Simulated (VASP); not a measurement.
The system is YHfF3.

```
Y Hf F
1.0
     4.03821    0.00000    0.00000
     0.00000    4.03821    0.00000
     0.00000    0.00000    4.03821
Y Hf F
1 1 3
Cartesian
  2.0191 2.0191 2.0191
  0.0000 0.0000 0.0000
  2.0191 0.0000 0.0000
  0.0000 2.0191 0.0000
  0.0000 0.0000 2.0191
```

- Program: VASP 6.6.1
- Task: relaxation of cell and atoms
- Functional: PBE
- Potentials or basis: VASP PAW PBE potentials, release 64 (Y_sv, Hf_pv, F)
- Cutoff: 600 eV
- k mesh: 4 × 4 × 4
- Occupations: gaussian, width 0.1 eV
- Spin: no spin polarisation

At the start: pressure 32.9 GPa; volume 13.17 Å³/atom.

Task: Where does the relaxation end?

Result: Over 4 steps the energy falls by 311.4 meV/atom and the volume is 17.09 Å³/atom (+29.7 %); space group Pm-3m (No. 221, to 0.05 Å).

Step by step:
```
step  energy change (eV)  largest force (eV/Å)  pressure (GPa)  volume (Å³)
   1              0.0000                0.0000           32.92        65.85
   2             -1.3350                0.0000           -6.93        95.16
   3             -1.5556                0.0000            0.65        84.66
   4             -1.5572                0.0000            0.00        85.43
```

Final structure:
```
Y Hf F
1.0
     4.40424    0.00000    0.00000
     0.00000    4.40424    0.00000
     0.00000    0.00000    4.40424
Y Hf F
1 1 3
Direct
  0.50000 0.50000 0.50000
  0.00000 0.00000 0.00000
  0.50000 0.00000 0.00000
  0.00000 0.50000 0.00000
  0.00000 0.00000 0.50000
```

Caveat: the k points lie up to 0.36 Å⁻¹ apart in the final cell; the volume moved by over 15 % at a fixed basis, so the end points are rough.

Time and hardware: the PBE cell relaxation behind this (5 atoms in its input) took 44 s of wall time on one MPI rank of Intel Xeon 6975P-C (Granite Rapids). Launch command: `mpirun -np 1 vasp_std > vasp.out`. The host was shared with other jobs, which can slow a run.

Follow-up:

There is a warning in the output of the VASP run above:

```
Your highest band is occupied at some k-points! Unless you are
performing a calculation for an insulator or semiconductor, without
unoccupied bands, you have included TOO FEW BANDS!! Please increase
the parameter NBANDS in file INCAR to ensure that the highest band
is unoccupied at all k-points. It is always recommended to include
a few unoccupied bands to accelerate the convergence of
molecular-dynamics runs (even for insulators or semiconductors),
since the presence of unoccupied bands improves wavefunction
prediction and helps to suppress 'band-crossings'.
```

With 25 bands the highest one wasn't always empty. A run without an empty band can't tell whether further states should be occupied, and if they should, its results are off.

So the calculation was run again with this line in the INCAR, and nothing else changed:

```
NBANDS = 35
```

The warning no longer appears.

|  | first run | second run |
| --- | --- | --- |
| relaxed volume per atom (Å³) | 17.09 | 17.09 |
| relaxed length of the first cell vector (Å) | 4.404 | 4.404 |

Here the values hardly move, which could only be known by checking.

Both runs used VASP 6.6.1, the later one in a build with local bug fixes. The second took 53 s on one core of an Intel Xeon 6975P-C, on a shared host.
